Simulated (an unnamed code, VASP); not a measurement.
# Te2W: VASP beside the unnamed code, part 2 of 2

Aim: how closely do two programs agree when they are given the same cell, functional and k mesh? The cell is taken from a series of runs on this material, whose earlier steps may have relaxed, scaled, displaced or heated it; both programs get it as it stands.

VASP 6.6.1 and the unnamed code.

So far: The starting structure; VASP: zone-centre phonons, LDA.

### 3. The unnamed code: zone-centre phonons, LDA

Level of this step: the unnamed code beside VASP: Kohn-Sham DFT, plane waves, LDA (unnamed code).

The unnamed code runs on its PAW soft_1 files.

The same cell, functional (in two slightly different forms), mesh and smearing now go to the unnamed code, which takes its cutoff from its data sets.

Input file input.yaml:

```yaml
crystal:
  lattice:
    - [3.4143858563, 0.0, 0.0]
    - [-1.7071929281, 3.0456532366, 0.0]
    - [0.0, 0.0, 30.424]
  atoms:
    - { symbol: W, position: [0.0, 0.0, 0.328687878] }
    - { symbol: Te, position: [0.3300811284, 0.6601622567, 0.3888832516] }
    - { symbol: Te, position: [0.6699188716, 0.3398377433, 0.2684925044] }
  periodic: [true, true, false]
kpoints:
  mp_grid: { grid: [15, 15, 1] }
hamiltonian:
  xc: lda
  pseudopotentials: { kind: paw, paw: { folder: soft_1 }, xc_functional: pbe }
scf:
  occupations: { method: methfessel_paxton, width: 0.2 }
output:
  eigenvalues: true
phonons:
  method: dfpt
```

Run with:

```
dft run input.yaml --threads 4 --pin off --max-ram 16384MiB --backend cpu --events-out ev --progress --plain --runs-dir out
```

Numbers of over 12 decimals in the logs are rounded to 6 here.

What it wrote:

```text
Warning: crystal.symmetry: narrowed to the stabiliser of the run's FFT grids — unitary ops 4 → 2. A phonons.method: dfpt run fills in the rows of the dynamical matrix that it does not solve by its symmetry operations, which is exact only for operations that map its FFT grids onto themselves: filled in by any other, the frequencies could depend on the order in which like atoms are typed, or, by more than the grids' own error, on where the crystal sits among the grids' points. Excluded: 2 operations. The run can therefore solve more perturbations, solve them on more k-points, or both, and cost more. [rest of the remark cut]
Engine: dft, aarch64-unknown-linux-gnu
Pseudopotentials: kind: paw
Pseudopotential: W, paw, valence charge 14, recommended cutoff 420 eV (normal), soft_1/W.paw
Pseudopotential: Te, paw, valence charge 16, recommended cutoff 420 eV (normal), soft_1/Te.paw
Functional definition: SPW92
  exchange = slater_x
  correlation = pw_c
Crystal: 3 atoms, lattice volume = 316.380 Å³
Basis set: ecut = 420 eV, 6135 PW (Γ), exchange–correlation on 48×48×432 points (8 copies of the dense FFT grid, shifted against one another)
Bands: 28, of which v1, the nominal top of the filled ones, is band 23 counted from 1 (22 counted from 0)
Symmetry: 4 space group operations
k-points: 64 of 225 (irreducible under 2 space group operations, time reversal used)
Non-local potential: W, projectors of the file, l = 0: 3, l = 1: 2, l = 2: 2, l = 3: 1
Non-local potential: Te, projectors of the file, l = 0: 2, l = 1: 2, l = 2: 2, l = 3: 1
PAW form: soft (Blöchl's): semilocal exchange-correlation on the pseudo side does not see the compensation charge
PAW frozen core: W, regenerated for the run's functional, and the local potential with it (the file was generated under x = pbe(κ = 0.804, μ = 0.219515), c = pbe(β = 0.066725))
PAW frozen core: Te, regenerated for the run's functional, and the local potential with it (the file was generated under x = pbe(κ = 0.804, μ = 0.219515), c = pbe(β = 0.066725))
PAW one-centre angular grid: W, 590 points (default); XC on 64 Gauss nodes
PAW one-centre angular grid: Te, 590 points (default); XC on 64 Gauss nodes
Initial density: superposition of atomic densities (neutral atoms: chi_scale 0, normalization atom)
Initial wavefunctions: pseudopotential atomic-orbital guess
Functional: x = slater, c = lda
SCF iter   1: F=—  HF=-23785.331719 eV  |F-HF|=—  |Δ(HF+E_count)|=         —  Δρ=1.46e-2  dr2=3.23e0  ethr=3.10e-3  ⟨swp⟩=15.8  Hψ=14141  notcnv=0
preconditioner: auto → LDOS  [metal: Δε(μ)=0.015 eV  Ē_g=7.748 eV  σ=0.200 eV  W_gap=0.06  n_scr=18 (ndim 8)  ℏωp=8.9 eV  f_vac=0.738  D(μ)=0.70/eV (n_scr^D=6)  β→1.0]
SCF iter   2: F=—  HF=-23785.883761 eV  |F-HF|=—  |Δ(HF+E_count)|=   5.52e-1  S|Δr|=    0.00e0  Δρ=2.05e-2  dr2=8.77e0  ethr=3.10e-3  ⟨swp⟩=5.7  Hψ=5503  notcnv=0  defer=2  recentre
SCF iter   3: F=—  HF=-23784.830236 eV  |F-HF|=—  |Δ(HF+E_count)|=    1.05e0  S|Δr|=    0.00e0  Δρ=4.76e-3  dr2=3.31e-1  ethr=3.10e-3  ⟨swp⟩=5.1  Hψ=5457  notcnv=0  defer=3
SCF iter   4: F=—  HF=-23784.781619 eV  |F-HF|=—  |Δ(HF+E_count)|=   4.86e-2  S|Δr|=    0.00e0  Δρ=6.09e-4  dr2=1.23e-3  ethr=7.19e-4  ⟨swp⟩=2.8  Hψ=3130  notcnv=0  defer=4
SCF iter   5: F=—  HF=-23784.781071 eV  |F-HF|=—  |Δ(HF+E_count)|=   5.47e-4  S|Δr|=    0.00e0  Δρ=1.54e-4  dr2=5.09e-5  ethr=2.67e-6  ⟨swp⟩=4.5  Hψ=4918  notcnv=0  defer=4
SCF iter   6: F=—  HF=-23784.781065 eV  |F-HF|=—  |Δ(HF+E_count)|=   5.95e-6  S|Δr|=    0.00e0  Δρ=4.08e-5  dr2=2.65e-6  ethr=1.11e-7  ⟨swp⟩=3.5  Hψ=3980  notcnv=0  defer=4
SCF iter   7: F=—  HF=-23784.781149 eV  |F-HF|=—  |Δ(HF+E_count)|=   8.38e-5  S|Δr|=    0.00e0  Δρ=1.23e-5  dr2=6.77e-7  ethr=5.77e-9  ⟨swp⟩=3.8  Hψ=4229  notcnv=0  defer=4
SCF iter   8: F=—  HF=-23784.781149 eV  |F-HF|=—  |Δ(HF+E_count)|=   2.42e-8  S|Δr|=    0.00e0  Δρ=1.74e-6  dr2=9.82e-9  ethr=1.47e-9  ⟨swp⟩=4.0  Hψ=4361  notcnv=0  defer=4
SCF iter   9: F=—  HF=-23784.781149 eV  |F-HF|=—  |Δ(HF+E_count)|=   3.46e-8  S|Δr|=    0.00e0  Δρ=5.82e-7  dr2=9.48e-10  ethr=2.14e-11  ⟨swp⟩=3.6  Hψ=4273  notcnv=0  defer=4
SCF iter  10: F=—  HF=-23784.781149 eV  |F-HF|=—  |Δ(HF+E_count)|=   6.34e-9  S|Δr|=    0.00e0  Δρ=1.36e-7  dr2=1.39e-10  ethr=2.06e-12  ⟨swp⟩=3.3  Hψ=3902  notcnv=0  defer=4
SCF iter  11: F=-23784.781149 eV  HF=-23784.781149 eV  |F-HF|=5.82e-11  |Δ(HF+E_count)|=   1.18e-9  S|Δr|=    0.00e0  Δρ=2.58e-8  dr2=2.19e-12  ethr=1.00e-12  ⟨swp⟩=15.9  Hψ=16438  notcnv=0
SCF 1 converged in 11 iterations: F = -23784.781149 eV  dr2 = 2.19e-12
  greatest PAW one-centre occupation: 0.999 electrons in one spin orbital (limit 2), on the W atom at site 0 (counted from 0), in its partial waves of l = 0
DFPT response loops at Γ: preconditioner auto → none (partly filled bands, converged f_vac=0.742); β = 0.50; Broyden in place of MSR1
SCF converged after 11 iterations
Stability not checked: this state was not tested for a lower state beside it, because cold or Methfessel-Paxton smearing, or corrected tetrahedra, fill the levels in a way that the test cannot read (fill_not_monotonic; see scf.lower_state_search)
Free energy (F): -23784.781149 eV
Harris-Foulkes:  -23784.781149 eV  (|F-HF|=5.82e-11)
Internal energy: -23784.783494 eV  (E = F + TS)
E sigma→0 (E₀):  -23784.781735 eV
Entropy (-TS):   0.002345 eV (0.782 meV/atom)
Fermi energy:    -4.233168 eV
Step filling:    the computed levels leave a gap of 0.0426 eV = 0.2 smearing widths at the electron count; against every level under it full and every level over it empty, smearing changes F+E_penalty+E_count by +1.244 meV and its σ→0 estimate by +0.658 meV
--- Per-component energies (eV) ---
  E_band       = -1417.590709
  E_kinetic    = 772.477617
  E_local      = -109516.128788  (includes V_loc(G=0)·N_el)
  E_nonlocal   = 125.164565
  E_hartree    = 54302.612930
  E_xc         = -510.228029
  E_vxc        = -437.246997  (∫ρ·V_xc dr)
  E_paw        = -17363.963908  (= ΣΔE_a)
  E_vpaw       = -967.083163  (= ΣTr[D̂ρ^β])
  E_aug_tail   = 0.000289  (compensation charges beyond the density's cutoff)
  E_ewald      = 48403.641298
  E_core_change = 1.640534  (= ΣΔE_core)
  E_smearing   = 0.002345  (= −TS)
  E_closure    = 0.000000  (closes the sum)
  Σ components = -23784.781149   (vs F -23784.781149, Δ=0.00e0)
--- Band table (eV; the first three rows and the last of 64) ---
  k-point 0: bands = [... 19 lower, -6.8850, -5.6947, -5.1317, -4.8682, -3.1393, -2.8183, -0.9010 (-0.9019°), -0.5436, ... 1 higher]
  k-point 1: bands = [... 19 lower, -6.8517, -5.7164, -5.3186, -4.9769, -3.3651, -2.7553, -0.9919 (-0.9920°), -0.7682, ... 1 higher]
  k-point 2: bands = [... 19 lower, -6.7295, -6.0779, -5.5852, -5.2055, -3.6802, -2.6674, -1.7861, -0.6230, ... 1 higher]
  k-point 63: bands = [... 19 lower, -8.0924, -7.8533, -6.9955, -4.5662, -4.1325, -2.8515, -2.6084, -0.7592, ... 1 higher]
  ° read free of the cell's end (the report's vacuum.weakly_bound_levels)
--- Phonons (Γ-DFPT): 9 representative perturbations + reference, on 64 of 225 k-points (Σ response iterations 36) ---
  ASR residual: 6.643e-5 → 0.000e0 eV/Å²; symmetrization residual: 2.526e-5 eV/Å²
  The last average, over the group as it would stand without the narrowing to the FFT grids, took up to 1.737e-5 eV/Å² of the zone centre's force constants
  ASR residual per site (eV/Å²): 6.64e-5 1.71e-5 4.34e-5
  Γ frequencies (cm⁻¹): 0.00 0.00 0.00 118.19 119.45 148.22 154.09 167.93 218.33
  non-analytic LO–TO correction: not included (Born effective charges unavailable; polar crystals: no LO–TO splitting at Γ)
```

Run time: 2.3 min. Hardware: 4 threads of Arm Neoverse V2, shared host; peak memory 1.9 GiB.

### 4. Differences

Known differences besides the potentials themselves: the two LDA forms differ slightly; the unnamed code cuts the interaction across the vacuum, VASP repeats the sheet with a dipole correction (LDIPOL); the data sets hold 46 valence electrons in the unnamed code (on its PAW soft_1 files) and 18 in VASP; the cutoff is 420 eV in the unnamed code and 600 eV in VASP; VASP's log shows a relativistic correction to its local exchange, the unnamed code's none. Total energies have different zeros and are not compared.

Compared:

```
                              quantity  unnamed  VASP  difference
frequency 1 of the sorted lists (cm⁻¹)     0.0  -27.2       +27.2
```

That frequency is where the two lists differ most. Here are all the zone-centre modes by rising frequency (cm⁻¹; imaginary ones negative). Three are rigid translations and should lie at zero:

```
program                                                      modes
 unnamed   0.0, 0.0, 0.0, 118.2, 119.5, 148.2, 154.1, 167.9, 218.3
   VASP  -27.2, 0.0, 0.0, 118.2, 119.5, 147.5, 153.4, 169.4, 224.4
```

Not compared: the zone-centre modes one by one (VASP has an acoustic mode far from zero). Where the cell holds vacuum, a pressure given here is an average over it and none of the material.

### 5. Results

```json
{
  "difference in frequency 1 of the sorted lists (zone-centre phonons, LDA)": "27 cm⁻¹"
}
```

What this shows: The difference in frequency 1 of the sorted lists is 27 cm⁻¹ (zone-centre phonons, LDA). The data sets hold unlike numbers of valence electrons (46 in the unnamed code and 18 in VASP), so part of the differences may come from the potentials. What causes the difference of the zone-centre phonons, LDA pair stays open here. Such differences can come from data sets, numerical settings and the points named under the comparisons, not from the functional's error against experiment.

### Rerun: the dipole correction in a response run

The run discussed here is shown in an earlier part, not in this one.

The input of VASP's phonon run of Te2W at LDA combines linear response (IBRION = 8) with the dipole correction (LDIPOL). VASP doesn't warn of that, but in this version the combination can spoil the modes that move atoms along the normal. The modes show it: a free slab can be moved in any direction at no cost, so three of them must be zero, yet only two lie within 10 cm⁻¹ of zero.

The rerun leaves the dipole correction out. Changes to INCAR:

```diff
-LDIPOL = .TRUE.
-IDIPOL = 3
-DIPOL = 0.5 0.5 0.329
-LVHAR = .TRUE.
-KPAR = 2
+KPAR = 8
```

KPAR shares the k points among the ranks. The runs of the test:

| run | LDIPOL |
| --- | --- |
| first run | on |
| rerun | off |
| finite displacements | on |

The modes in cm⁻¹, with imaginary ones negative and each column sorted, so that a row need not be the same vibration throughout:

| no. | first run | rerun | finite displacements | unnamed code, unchanged |
| --- | --- | --- | --- | --- |
| 1 | -27.2 | -0.1 | 0.0 | 0.0 |
| 2 | 0.0 | 0.0 | 0.0 | 0.0 |
| 3 | 0.0 | 0.0 | 0.0 | 0.0 |
| 4 | 118.2 | 118.2 | 118.2 | 118.2 |
| 5 | 119.5 | 119.5 | 119.4 | 119.5 |
| 6 | 147.5 | 147.5 | 147.5 | 148.2 |
| 7 | 153.4 | 153.4 | 153.4 | 154.1 |
| 8 | 169.4 | 169.3 | 169.3 | 167.9 |
| 9 | 224.4 | 217.9 | 217.9 | 218.3 |

Finite displacements (IBRION = 6) are an independent check, and do work with the dipole correction. Row by row, the rerun and that check differ by at most 0.1 cm⁻¹. The first run was on 2 MPI ranks of Intel Xeon Platinum 8488C (Sapphire Rapids), shared host. The new runs used another build of VASP 6.6.1, on 8 MPI ranks of AMD EPYC (Zen 3) in a virtual machine, shared host.

Row by row, the first run and the rerun differ most at no. 1 (-27.2 against -0.1 cm⁻¹) and no. 9 (224.4 against 217.9 cm⁻¹). Row by row, the rerun and the unnamed code differ by at most 1.4 cm⁻¹. These values supersede the first ones. Other numbers and conclusions above still rest on the first settings, and may be off too.

[Lines on the potential files, build, host, timing and source positions are cut from VASP's logs without a mark.]

[Logs are printed without paths, hosts, clocks, repeated set-up lines and the standing remarks that a program may print on its own settings, such as how far it seeks lower states.]

[Hosts, paths, dates, database ids (printed as entryN), source tags and the programs' standing remarks are cut or masked in the printed files.]

[VASP runs that did not converge can be left out without a line of their own.]
